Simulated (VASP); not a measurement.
# PbI2 in VASP: vibrations by perturbation theory with PBE

Aim: the vibrations by perturbation theory of PbI2 with PBE.

All numbers are computed with VASP 6.6.1; they aren't measurements. Logs are shortened: lines on timing, memory, paths and dates and some standing lists are left out, and cuts for length are marked.

## (1) The cell of the first run

The cell holds a sheet with vacuum, 3 atoms: a = 4.671 Å, b = 4.671 Å, c = 31.196 Å, α = 90.00°, β = 90.00°, γ = 120.00°.

## (2) Vibrations by perturbation theory, PBE

The input, INCAR:

```
SYSTEM = PbI2
  PREC = Accurate
  ENCUT = 500
  EDIFF = 1E-8
  ISMEAR = 0
  SIGMA = 0.01
  LREAL = .False.
  LASPH = .True.
  NELM = 120
  ALGO = Normal
  ISIF = 2
  LWAVE = .False.
  LCHARG = .False.
  LDIPOL = .True.
  IDIPOL = 3
  DIPOL = 0.5 0.5 0.289
  GGA = PE
  IBRION = 8
  NSW = 1
  GGA_COMPAT = .False.
  NELMDL = -8
```

The input, KPOINTS:

```
Automatic mesh
0
Gamma
  6 6 1
  0 0 0
```

The input, POSCAR:

```
PbI2
1.0
    4.6712461257      0.0000000000      0.0000000000
   -2.3356230628      4.0454178122      0.0000000000
    0.0000000000      0.0000000000     31.1956196800
Pb I
1 2
Direct
    0.0000000000      0.0000000000      0.2885020427
    0.3333333333      0.6666666667      0.3481471417
    0.6666666667      0.3333333333      0.2288569437
```

Potentials or basis: VASP PAW PBE potentials, release 64 (Pb_d, I).

Command:

```bash
$ cat potpaw_PBE.64/Pb_d/POTCAR potpaw_PBE.64/I/POTCAR > POTCAR
$ mpirun -np 1 vasp_std > vasp.out
```

OUTCAR:

```text
SYSTEM = PbI2
   PREC = Accurate
   ENCUT = 500
   EDIFF = 1E-8
   ISMEAR = 0
   LREAL = .False.
   LASPH = .True.
   NELM = 120
   ISIF = 2
   GGA = PE
   IBRION = 8
   NSW = 1
   NELMDL = -8

 ion  position               nearest neighbor table
   1  0.000  0.000  0.289-   2 3.28   3 3.28   2 3.28   3 3.28   2 3.28   3 3.28
   2  0.333  0.667  0.348-   1 3.28   1 3.28   1 3.28
   3  0.667  0.333  0.229-   1 3.28   1 3.28   1 3.28

  LATTYP: Found a hexagonal cell.
 ALAT       =     4.6712461257
 C/A-ratio  =     6.6782222218

  Lattice vectors:

 A1 = (   4.6712461257,   0.0000000000,   0.0000000000)
 A2 = (  -2.3356230628,   4.0454178122,   0.0000000000)
 A3 = (   0.0000000000,   0.0000000000,  31.1956196800)

Analysis of symmetry for initial positions (statically):
=====================================================================
 Subroutine PRICEL returns:
 Original cell was already a primitive cell.

 Routine SETGRP: Setting up the symmetry group for a
 hexagonal supercell.

 Subroutine GETGRP returns: Found 12 space group operations
 (whereof  6 operations were pure point group operations)
 out of a pool of 24 trial point group operations.

The static configuration has the point symmetry C_3v.
 The point group associated with its full space group is D_3d.

Analysis of symmetry for dynamics (positions and initial velocities):
=====================================================================
 Subroutine PRICEL returns:
 Original cell was already a primitive cell.

 Routine SETGRP: Setting up the symmetry group for a
 hexagonal supercell.

 Subroutine GETGRP returns: Found 12 space group operations
 (whereof  6 operations were pure point group operations)
[... 316 lines left out ...]

 POSITION                                       TOTAL-FORCE (eV/Angst)
 -----------------------------------------------------------------------------------
      0.00000      0.00000      9.00000        -0.000000      0.000000      0.000000
     -0.00000      2.69695     10.86067         0.000000      0.000000     -0.000420
      2.33562      1.34847      7.13933        -0.000000     -0.000000      0.000420
 -----------------------------------------------------------------------------------
    total drift:                                0.000000     -0.000000     -0.000000

  FREE ENERGIE OF THE ION-ELECTRON SYSTEM (eV)
  ---------------------------------------------------
  free  energy   TOTEN  =        -8.6128280956 eV

  energy  without entropy=       -8.6128280956  energy(sigma->0) =       -8.61282810

[... ionic steps 2 to 3 ...]

--------------------------------------- Ionic step        4  -------------------------------------------

------------------------ aborting loop because EDIFF is reached ----------------------------------------
[... 11 lines left out ...]
[... ionic steps 8 to 8 ...]

--------------------------------------- Ionic step        9  -------------------------------------------

 Free energy of the ion-electron system (eV)
  ---------------------------------------------------
  ---------------------------------------------------
  free energy    TOTEN  =        -0.10251274 eV

  energy without entropy =       -0.10251274

------------------------ aborting loop because EDIFF is reached ----------------------------------------

 INTERNAL STRAIN TENSOR  FOR ION    2  DIRECTION 3   (eV/Angst):
 -----------------------------------------------------------------------------
    -5.33625 -0.00000 -0.00000
    -0.00000 -5.33625  0.00000
     0.00000  0.00000 -7.01541

 INTERNAL STRAIN TENSOR FOR ION    3 for displacements in x,y,z  (eV/Angst):
          X           Y           Z          XY          YZ          ZX
  --------------------------------------------------------------------------------
  x    -0.00000     0.00000    -0.00000    -2.31144     0.00000     3.97694
  y    -2.31144     2.31144     0.00000     0.00000     4.40299     0.00000
  z     5.33625     5.33625     7.01541     0.00000     0.00000     0.00000

 SECOND DERIVATIVES (NOT SYMMETRIZED)
 ------------------------------------
               1X          1Y          1Z          2X          2Y          2Z          3X          3Y          3Z
  1X    -1.194458   -0.000000    0.000000    0.597229    0.000000    0.000000    0.597229    0.000000    0.000000
  1Y    -0.000000   -1.194458    0.000000    0.000000    0.597229    0.000000    0.000000    0.597229    0.000000
  1Z    -0.000000    0.000000   -2.926016    0.000000    0.000000    1.463008    0.000000    0.000000    1.463008
  2X     0.595115    0.000000    0.000000   -1.422659   -0.000000   -0.000000    0.827545    0.000000    0.000000
  2Y     0.000000    0.595115    0.000000   -0.000000   -1.422659    0.000000    0.000000    0.827545    0.000000
  2Z    -0.000000    0.000000    4.092306    0.000000    0.000000   -3.656305   -0.000000    0.000000   -0.436001
  3X     0.595115    0.000000    0.000000    0.827545    0.000000    0.000000   -1.422659   -0.000000   -0.000000
  3Y     0.000000    0.595115    0.000000    0.000000    0.827545    0.000000   -0.000000   -1.422659    0.000000
  3Z    -0.000000    0.000000    4.092306   -0.000000    0.000000   -0.436001    0.000000    0.000000   -3.656305

 Eigenvectors and eigenvalues of the dynamical matrix
 ----------------------------------------------------

   1 f  =    3.462311 THz    21.754344 2PiTHz  115.490278 cm-1    14.318963 meV
             X         Y         Z           dx          dy          dz
      0.000000  0.000000  9.000000     0.000000   -0.000000   -0.569915
     -0.000000  2.696945 10.860666     0.000000   -0.000000    0.581032
      2.335623  1.348473  7.139334    -0.000000    0.000000    0.581032
[... 43 lines left out ...]
   9 f/i=    0.809334 THz     5.085194 2PiTHz   26.996466 cm-1     3.347134 meV
             X         Y         Z           dx          dy          dz
      0.000000  0.000000  9.000000    -0.000000    0.000000   -0.821703
     -0.000000  2.696945 10.860666    -0.000000    0.000000   -0.402991
      2.335623  1.348473  7.139334    -0.000000    0.000000   -0.402991

--------------------------------------------------------------------------------------------------------

 ELASTIC MODULI CONTR FROM IONIC RELAXATION (kBar)
 Direction    XX          YY          ZZ          XY          YZ          ZX
 --------------------------------------------------------------------------------
 XX         -60.9709    -35.1587    -63.1893     -0.0000     24.5844      0.0000
 YY         -35.1587    -60.9709    -63.1893     -0.0000    -24.5844     -0.0000
 ZZ         -63.1893    -63.1893    -83.0730     -0.0000      0.0000     -0.0000
 XY          -0.0000     -0.0000     -0.0000    -12.9061     -0.0000     22.2055
 YZ          24.5844    -24.5844      0.0000     -0.0000    -46.8300     -0.0000
 ZX           0.0000     -0.0000     -0.0000     22.2055     -0.0000    -38.2056
 --------------------------------------------------------------------------------

 vacuum level on the upper side and lower side of the slab         1.833         1.833
```

stdout:

```text
POSCAR found type information on POSCAR PbI
 POSCAR found :  2 types and       3 ions
 scaLAPACK will be used
 LDA part: xc-table for (Slater+PW92), standard interpolation
 POSCAR, INCAR and KPOINTS ok, starting setup
 FFT: planning ... GRIDC
 FFT: planning ... GRID_SOFT
 FFT: planning ... GRID
 WAVECAR not read
 entering main loop
 Linear response reoptimize wavefunctions to high precision
 Linear response DOF=           4
 Linear response progress:
 first order change of Fermi-energy   0.60860E-04
 force on displaced ion       1 direction 1 :  -1.194   0.000   0.000
 Linear response progress:
 first order change of Fermi-energy   0.10642E+00
 force on displaced ion       1 direction 3 :  -0.000   0.000  -2.926
 Linear response progress:
 first order change of Fermi-energy   0.48599E-04
 force on displaced ion       2 direction 1 :  -1.423  -0.000   0.000
 Linear response progress:
 first order change of Fermi-energy   0.32140E+00
 force on displaced ion       2 direction 3 :   0.000  -0.000  -3.656
 Linear response finished
```

Wall time 13 min (1 thread of AMD EPYC 9R45 (Zen 5), shared host); peak memory 1.2 GiB.

What came out:

```
Highest phonon frequency at Γ, LO-TO splitting left out : 115 cm⁻¹
Most unstable mode                                      : 27i cm⁻¹
```

Phonon frequencies in cm⁻¹ (negative: imaginary):
```tsv
q point	frequencies
(0.000, 0.000, 0.000)	-27 0 0 53 53 69 69 83 115
```

Caveat: some modes are imaginary; spin-orbit coupling is left out, which moves the levels of the heavy elements.

Follow-up:

There is a fault in the input of the VASP run above. The input combines linear response with the dipole correction (LDIPOL). VASP 6.6.1 accepts that, but its response along the slab's normal is then wrong, which can show as a false mode. The response step should run without the correction, or use finite differences.

The run was repeated with LDIPOL, IDIPOL and DIPOL removed from the response step, and nothing else changed.

|  | first run | second run |
| --- | --- | --- |
| lowest mode of the calculated cell (cm⁻¹) | -27 | 0 |
| highest mode of the calculated cell (cm⁻¹) | 115 | 115 |

A negative frequency stands for an imaginary one. With the change the lowest mode rises by 27 cm⁻¹. As far as this setting goes, the second run's values are the better ones. The other settings and the input cell are as before, and weren't tested.

Both runs used VASP 6.6.1, the later one in a build with local bug fixes that don't change this comparison. The second took 22 min on one core of an Intel Xeon Platinum 8259CL, on a shared host.
